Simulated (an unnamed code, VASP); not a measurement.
# Cross-check of GaSb between VASP and the unnamed code, part 2 of 2

One calculation is typed for both programs; each brings its own data sets. How far apart do they land? The cell is taken from a series of runs on this material, whose earlier steps may have relaxed, scaled, displaced or heated it; both programs get it as it stands.

VASP 6.6.1 and the unnamed code.

So far: Set-up; VASP: G0W0 gap, r2SCAN, DFT+U.

## (3) the unnamed code: G0W0 gap, r2SCAN, DFT+U

Level of this step: the unnamed code beside VASP: G0W0 on Kohn-Sham DFT, plane waves, r2SCAN, DFT+U (unnamed code).

The unnamed code runs on its PAW soft_1 files.

The same cell, functional and mesh now go to the unnamed code, which takes its cutoff from its data sets.

input.yaml reads:

```yaml
crystal:
  lattice:
    - [0.0, 3.059, 3.059]
    - [3.059, 0.0, 3.059]
    - [3.059, 3.059, 0.0]
  atoms:
    - { symbol: Ga, position: [0.0, 0.0, 0.0] }
    - { symbol: Sb, position: [0.25, 0.25, 0.25] }
kpoints:
  mp_grid: { grid: [6, 6, 6] }
hamiltonian:
  xc: r2scan
  hubbard:
    projectors: ortho-atomic
    sites: [{ species: Ga, l: d, u_eff: 10.0 }]
  pseudopotentials: { kind: paw, paw: { folder: soft_1 } }
scf:
  occupations: { method: fixed }
gw:
  n_empty_bands: 238
  ecut_chi: 150.0
  qp_bands: [v2, c2]
  qp_kpoints: band_edges
  screening: { model: contour_deformation }
```

Run with:

```console
$ dft run input.yaml --threads 3 --pin off --max-ram 92160MiB --backend cuda --events-out ev --progress --plain --runs-dir out --devices 1 --max-vram 13GiB
```

Numbers of over 12 decimals in the logs are rounded to 6 here.

What it wrote:

```text
GPUs: using 1 of 1 available (devices: 1).
Engine: dft, x86_64-unknown-linux-gnu
Pseudopotentials: kind: paw
Pseudopotential: Ga, paw, valence charge 13, recommended cutoff 500 eV (meta_gga), soft_1/Ga.paw
Pseudopotential: Sb, paw, valence charge 15, recommended cutoff 500 eV (meta_gga), soft_1/Sb.paw
Functional definition: r2SCAN
  parameter k0 = 0.174
  parameter k1 = 0.065
  parameter a1 = 4.9479
  exchange = r2scan_x(k0 = k0, k1 = k1, a1 = a1)
  correlation = r2scan_c
device memory: the entry about to start is reckoned to put 0.8 GiB on a device that reports 63.0 GiB free (of which the cap on the GPU budget leaves the run 13.0 GiB)
GPU FFT provider: cuFFT
GPU libraries: cuBLAS 13.8.2, cuFFT 12.4.0, cuSOLVER 12.3.4
Crystal: 2 atoms, lattice volume = 57.249 Å³
Basis set: ecut = 500 eV, 1459 PW (Γ), exchange–correlation on 128×128×128 points (64 copies of the dense FFT grid, shifted against one another)
Bands: 18, of which v1, the nominal top of the filled ones, is band 14 counted from 1 (13 counted from 0)
Symmetry: 24 space group operations
Space group: F-43m (ITA 216), of the structure as read, at distance tolerance 3.9e-5 Å
k-points: 16 of 216 (time reversal used)
Non-local potential: Ga, projectors of the file, l = 0: 2, l = 1: 2, l = 2: 3, l = 3: 1
Non-local potential: Sb, projectors of the file, l = 0: 2, l = 1: 2, l = 2: 2, l = 3: 1
PAW form: soft (Blöchl's): semilocal exchange-correlation on the pseudo side does not see the compensation charge
PAW frozen core: Ga, regenerated for the run's functional (the file was generated under x = pbe(κ = 0.804, μ = 0.219515), c = pbe(β = 0.066725))
PAW frozen core: Sb, regenerated for the run's functional (the file was generated under x = pbe(κ = 0.804, μ = 0.219515), c = pbe(β = 0.066725))
PAW one-centre angular grid: Ga, 590 points (default); XC on 160 Gauss nodes
PAW one-centre angular grid: Sb, 590 points (default); XC on 160 Gauss nodes
Initial density: superposition of atomic densities (chi_scale 0.1, normalization cell, long waves kept (reshape's long-wave potential 0.00 eV rms))
Initial wavefunctions: pseudopotential atomic-orbital guess
GPU buffer pool allocated for 32768 grid points (all kernels)
GPU transforms: local potential and band sums: pruned to the plane-wave sphere, on 32×32×32
Functional: x = r2scan, c = r2scan; τ floored in thin density (d = 2e-4 eV/Å³)
iter 1 solved again at ethr=1.76e-3 eV; its pass at ethr=3.10e-3 eV (dr2=4.93e-1 eV) is discarded
SCF iter   1: F=—  HF=-10289.842031 eV  |F-HF|=—  |Δ(HF+E_count)|=         —  Δρ=3.76e-2  dr2=4.96e-1  dr2_τ=4.89e-3  ethr=1.76e-3  ⟨swp⟩=1.0  Hψ=1682  notcnv=0  defer=22
preconditioner: auto → none  [insulator: Δε(μ)=0.176 eV  Ē_g=9.534 eV  n_scr=14 (ndim 8)  ℏωp=13.9 eV  f_vac=0.007  ε∞_Penn≈3.1]
SCF iter   2: F=—  HF=-10289.868419 eV  |F-HF|=—  |Δ(HF+E_count)|=   2.64e-2  Δρ=1.75e-2  dr2=8.98e-2  dr2_τ=8.95e-4  ethr=1.76e-3  ⟨swp⟩=2.7  Hψ=441  notcnv=0  defer=25
SCF iter   3: F=—  HF=-10289.895361 eV  |F-HF|=—  |Δ(HF+E_count)|=   2.69e-2  Δρ=6.73e-3  dr2=2.14e-2  dr2_τ=1.40e-4  ethr=3.21e-4  ⟨swp⟩=2.1  Hψ=600  notcnv=0  defer=27
SCF iter   4: F=—  HF=-10289.885932 eV  |F-HF|=—  |Δ(HF+E_count)|=   9.43e-3  Δρ=6.74e-4  dr2=1.17e-4  dr2_τ=3.82e-6  ethr=7.65e-5  ⟨swp⟩=2.8  Hψ=486  notcnv=0  defer=29
SCF iter   5: F=—  HF=-10289.886016 eV  |F-HF|=—  |Δ(HF+E_count)|=   8.41e-5  Δρ=2.86e-4  dr2=1.75e-5  dr2_τ=3.67e-7  ethr=4.18e-7  ⟨swp⟩=2.0  Hψ=528  notcnv=0  defer=29
SCF iter   6: F=—  HF=-10289.886021 eV  |F-HF|=—  |Δ(HF+E_count)|=   5.26e-6  Δρ=3.31e-5  dr2=4.19e-7  dr2_τ=8.03e-9  ethr=6.23e-8  ⟨swp⟩=2.0  Hψ=512  notcnv=0  defer=25
SCF iter   7: F=-10289.886021 eV  HF=-10289.886021 eV  |F-HF|=1.40e-8  |Δ(HF+E_count)|=   1.06e-7  Δρ=8.41e-6  dr2=2.14e-8  dr2_τ=4.66e-10  ethr=3.57e-10  ⟨swp⟩=6.1  Hψ=1309  notcnv=0
SCF 1 converged in 7 iterations: F = -10289.886021 eV  dr2 = 2.14e-8
  greatest PAW one-centre occupation: 0.994 electrons in one spin orbital (limit 2), on the Sb atom at site 1 (counted from 0), in its partial waves of l = 2
device memory: the entry about to start is reckoned to put 0.9 GiB on a device that reports 62.8 GiB free (of which the cap on the GPU budget leaves the run 13.0 GiB)
NSCF: frozen V_eff on 16 k-points, pencils in batches of 32, up to order 72
the band table was solved once the SCF had ended and its energy, with any forces and stress, was formed, with the checks that follow a solve (1269 applications of the Hamiltonian). They found nothing against the state; the energy, forces and stress were not computed again (output.eigenvalues in the input reference)
device memory: the entry about to start is reckoned to put 3.1 GiB on a device that reports 62.4 GiB free (of which the cap on the GPU budget leaves the run 13.0 GiB)
NSCF: frozen V_eff on 16 k-points
G₀W₀ screening: q 1/16
[... further progress lines ...]
device memory: the entry about to start is reckoned to put 0.4 GiB on a device that reports 59.5 GiB free (of which the cap on the GPU budget leaves the run 13.0 GiB)
NSCF: frozen V_eff on 1 k-points
device memory: the entry about to start is reckoned to put 0.4 GiB on a device that reports 58.9 GiB free (of which the cap on the GPU budget leaves the run 13.0 GiB)
NSCF: frozen V_eff on 1 k-points
SCF converged after 7 iterations
Free energy (F): -10289.886021 eV
Harris-Foulkes:  -10289.886021 eV  (|F-HF|=1.40e-8)
Internal energy: -10289.886021 eV  (E = F + TS)
E sigma→0 (E₀):  -10289.886021 eV
Fermi energy:    7.625040 eV
--- Per-component energies (eV) ---
  E_band       = -325.441264
  E_kinetic    = 273.742447
  E_local      = -3382.705096  (includes V_loc(G=0)·N_el)
  E_nonlocal   = 299.906143
  E_hartree    = 1735.505021
  E_xc         = -147.059408
  E_vxc        = -151.393432  (∫ρ·V_xc dr)
  E_hubbard    = 0.022092  (on-site DFT+U / exact-exchange correction)
  E_vhub       = -49.933685  (the Hubbard potential's part of the band-sum identity)
  E_paw        = -6575.231153  (= ΣΔE_a)
  E_vpaw       = -794.682001  (= ΣTr[D̂ρ^β])
  E_aug_tail   = 0.000080  (compensation charges beyond the density's cutoff)
  E_vtau       = 8.611584  (kinetic-family band-sum trace: ∫τ·v_τ [+ j·A + Jᵃ·Aᵃ] dr)
  E_ewald      = -2493.919138
  E_core_change = -0.147008  (= ΣΔE_core)
  E_smearing   = -0.000000  (= −TS)
  E_closure    = 0.000000  (closes the sum)
  Σ components = -10289.886021   (vs F -10289.886021, Δ=0.00e0)
--- Band table (eV; the first three rows and the last of 16) ---
  k-point 0: bands = [... 10 lower, -4.2824, 7.6250, 7.6250, 7.6250, 8.1209, 10.6348, 10.6348, 10.6348]
  k-point 1: bands = [... 10 lower, -3.9898, 4.9397, 7.2076, 7.2076, 8.9619, 11.2039, 11.2039, 11.9660]
  k-point 2: bands = [... 10 lower, -3.2076, 2.3284, 6.6393, 6.6393, 8.5349, 11.6847, 11.6847, 14.5597]
  k-point 15: bands = [... 10 lower, -1.6829, 0.7225, 4.3285, 4.5143, 10.4850, 10.7606, 14.1623, 14.2191]
Occupation matrices written to <dir>
--- G₀W₀: contour deformation, 8 samples at zero and on the imaginary axis and 2 off it, 216 q-points, 238 empty bands' worth ---
  eigenvalues of the whole cell's RPA ε∞ on this k-mesh (on a slab, of 1 + 4πα/V) = 51.5805, 51.5805, 51.5805; static W/v taken at q = 0 is 0.019387
  bands read: the sum over 252 bands ends inside a degenerate multiplet in 1 slot, whose members it reads at an even weight; the widest, k=4: bands 252 to 253 (counted from 1) at 1/2 each
  gw.qp_kpoints: band_edges: 8 of 16 stored k-points solved, in 1 pass; an edge of the gap read off the rows below is read off those points alone
    valence top: of the k-points left out ik 8 came nearest to being solved in a further pass, in band 14 (counted from 1, as in the quasiparticle table): it holds the edge there only if its correction is more favourable than any solved in that band by at least 0.574 eV; those differ by 0.014 eV
    conduction bottom: of the k-points left out ik 10 came nearest to being solved in a further pass, in band 15 (counted from 1, as in the quasiparticle table): it holds the edge there only if its correction is more favourable than any solved in that band by at least 0.908 eV; those differ by 0.151 eV
    ik  band        ε_KS         Σx   Σc(E_QP)       V_xc       Z   E_QP_lin       E_QP  E_QP is
     0    13      7.6250   -15.1952     0.5938   -14.2677  0.7601     7.2840     7.2914  root
     0    14      7.6250   -15.1952     0.5938   -14.2677  0.7601     7.2840     7.2914  root
     0    15      8.1209   -12.0352    -3.7820   -15.8683  0.7657     8.1721     8.1719  root
     0    16     10.6348    -7.6547    -4.0046   -11.6630  0.7512    10.6386    10.6386  root
     1    13      7.2076   -14.8943     0.6985   -13.8644  0.7571     6.8689     6.8762  root
     1    14      7.2076   -14.8943     0.6985   -13.8644  0.7571     6.8689     6.8762  root
     1    15      8.9619    -9.9525    -3.7133   -13.6756  0.7623     8.9716     8.9716  root
     1    16     11.2039    -7.7944    -4.1703   -11.9535  0.7453    11.1928    11.1928  root
     2    13      6.6393   -14.8020     0.9386   -13.5245  0.7518     6.2924     6.3004  root
     2    14      6.6393   -14.8020     0.9386   -13.5245  0.7518     6.2924     6.3004  root
     2    15      8.5349    -9.4651    -3.6219   -13.0658  0.7659     8.5138     8.5137  root
     2    16     11.6847    -7.2999    -4.3164   -11.5659  0.7410    11.6345    11.6344  root
     3    13      6.4205   -14.8094     1.0389   -13.4278  0.7496     6.0695     6.0778  root
     3    14      6.4205   -14.8094     1.0389   -13.4278  0.7496     6.0695     6.0778  root
     3    15      8.3422    -9.4937    -3.5721   -13.0353  0.7669     8.3117     8.3117  root
     3    16     11.6704    -7.0052    -4.2824   -11.2163  0.7424    11.5993    11.5990  root
     4    13      6.5632   -14.5130     0.9031   -13.2761  0.7510     6.2218     6.2295  root
     4    14      6.5632   -14.5130     0.9031   -13.2761  0.7510     6.2218     6.2295  root
     4    15      9.5201    -8.2769    -3.7089   -11.9607  0.7597     9.4950     9.4949  root
     4    16     10.6846    -9.3623    -4.1090   -13.4080  0.7522    10.6216    10.6213  root
     6    13      4.9913   -14.3001     1.4405   -12.5268  0.7292     4.6506     4.6585  root
     6    14      5.9373   -14.5867     1.2106   -13.0308  0.7435     5.5833     5.5921  root
     6    15      9.5993    -8.6911    -3.7956   -12.4349  0.7604     9.5477     9.5475  root
     6    16     11.6370    -7.3014    -4.3497   -11.5500  0.7427    11.5363    11.5359  root
     9    13      5.3780   -14.4286     1.4441   -12.6389  0.7348     5.0232     5.0323  root
     9    14      5.3780   -14.4286     1.4441   -12.6389  0.7348     5.0232     5.0323  root
     9    15      8.8158    -7.4666    -3.5204   -10.8871  0.7678     8.7162     8.7158  root
     9    16     10.0415    -6.8660    -3.9389   -10.6574  0.7624     9.8948     9.8939  root
    12    13      4.9461   -14.4291     1.6420   -12.4415  0.7272     4.5910     4.6006  root
    12    14      4.9461   -14.4291     1.6420   -12.4415  0.7272     4.5910     4.6006  root
    12    15      8.7705    -7.6259    -3.5435   -11.0743  0.7672     8.6758     8.6754  root
    12    16      9.1263    -6.4116    -3.6648    -9.8866  0.7715     8.9379     8.9365  root
```

It took 30 s on 1 × NVIDIA H100 80GB HBM3 (shared by up to 6 runs) with 3 threads of AMD EPYC 7R13 (Zen 3), shared host; peak memory 1.4 GiB.

In the SCF lines HF is the Harris–Foulkes energy and dr2 the Hartree energy of the density residual, in eV; the loop may stop once dr2 is under the threshold and the program's other checks hold. Hψ counts applications of the Hamiltonian.

## (4) Comparison

Known differences besides the potentials themselves: U acts on the PAW sphere in VASP and on atomic orbitals in the unnamed code, so only states and trends compare; VASP keeps PBE cores, the unnamed code makes them for the functional; fixed occupations in the unnamed code, narrow Gaussian smearing in VASP; the cutoff is 500 eV in the unnamed code and 430 eV in VASP; the unnamed code integrates over frequency by contour deformation, VASP on a grid of NOMEGA points; the unnamed code's G0W0 levels solve the quasiparticle equation, VASP's are linearised. Total energies have different zeros and are not compared.

Both answers:

```tsv
quantity	unnamed code	VASP	difference
G0W0 gap on the mesh (eV)	0.88	1.07	-0.19
Kohn-Sham gap under it (eV)	0.50	0.77	-0.28
```

## (5) What came out

```json
{
  "difference in G0W0 gap on the mesh (G0W0 gap, r2SCAN, DFT+U)": "-0.19 eV"
}
```

What this shows: The difference in G0W0 gap on the mesh is -0.19 eV (G0W0 gap, r2SCAN, DFT+U). Part of the difference in the G0W0 gap can come from VASP's linearised levels. How closely two codes agree says nothing of how well the functional describes the real material.

## Going back to the frequency grid

The run discussed here is shown in an earlier part, not in this one.

The frequency grid of VASP's G0W0 run drew no warning, which doesn't mean that it is fine enough. NOMEGA = 64 has to cover frequencies up to 197 eV, and near 10 eV its points are 0.35 eV apart. A coarse grid also brings a wide broadening, because the default CSHIFT goes as OMEGAMAX/NOMEGA, and that shifts the quasiparticle levels.

The rerun takes more frequencies, sets the end of the grid's dense part (OMEGAMAX), and fixes CSHIFT so that grid and broadening can be tested one at a time. After a fresh ground state and empty bands, the GW step runs with these changes:

```diff
-NOMEGA = 64
+NOMEGA = 384
+MAXMEM = 1400
+OMEGAMAX = 30
+CSHIFT = 0.2
```

MAXMEM only caps each rank's memory. Started by `mpirun -np 16 vasp_std`, it gives these band edges in OUTCAR:

```text
 k-point   1 :       0.0000    0.0000    0.0000
  band No.  KS-energies  QP-energies   sigma(KS)   V_xc(KS)     V^pw_x(r,r')   Z            occupation Imag(sigma)
    ...
     14       3.3763       3.2515     -12.3066     -12.1440     -12.8488       0.7668       2.0000       0.0052
     15       4.1487       4.2918     -11.6663     -11.8517      -7.9326       0.7720       0.0000      -0.0627
```

One finer run alone wouldn't show convergence, so it is part of a series:

| run | NOMEGA | OMEGAMAX (eV) | CSHIFT (eV) | spacing near 10 eV (eV) | gap (eV) |
| --- | --- | --- | --- | --- | --- |
| first run | 64 | default | default | 0.35 | 1.073 |
| the same again | 64 | default | default | 0.35 | 1.073 |
| test | 192 | 30 | 0.4 | 0.30 | 1.060 |
| test | 192 | 30 | 0.2 | 0.30 | 1.041 |
| rerun | 384 | 30 | 0.2 | 0.15 | 1.040 |

Doubling the grid from 192 to 384 points moves the gap by 1 meV. Halving the broadening from 0.4 to 0.2 eV moves it by 19 meV. So the frequency integration is now good to about 0.02 eV. The first run was on 8 MPI ranks of Intel Xeon 6975P-C (Granite Rapids), shared host. The new runs used another build of VASP 6.6.1, on 16 MPI ranks of AMD EPYC (Zen 4) in a virtual machine, shared host.

The quasiparticle gap on this mesh is 1.04 eV, not 1.07 eV: the first grid put it 0.03 eV (3 %) too high. The GW correction to the starting gap is +0.27 eV in place of +0.30 eV. Any other number that rests on VASP's first quasiparticle levels is still that of the coarse grid. Convergence in the bands, the response cutoff and the k mesh is a separate matter, which this test doesn't settle.

Beside the unnamed code, whose run is unchanged:

| quantity (eV) | unnamed code | VASP, first | VASP, rerun | difference, first | difference, rerun |
| --- | --- | --- | --- | --- | --- |
| G0W0 gap | 0.88 | 1.07 | 1.04 | -0.19 | -0.16 |

The two programs' G0W0 gaps were 0.19 eV apart, and now are 0.16 eV apart. Part of the first difference came from VASP's frequency grid.

[Lines on the potential files, build, host, timing and source positions are cut from VASP's logs without a mark.]

[Logs are printed without paths, hosts, clocks, repeated set-up lines and the standing remarks that a program may print on its own settings, such as how far it seeks lower states.]

[Hosts, paths, dates, database ids (printed as entryN), source tags and the programs' standing remarks are cut or masked in the printed files.]
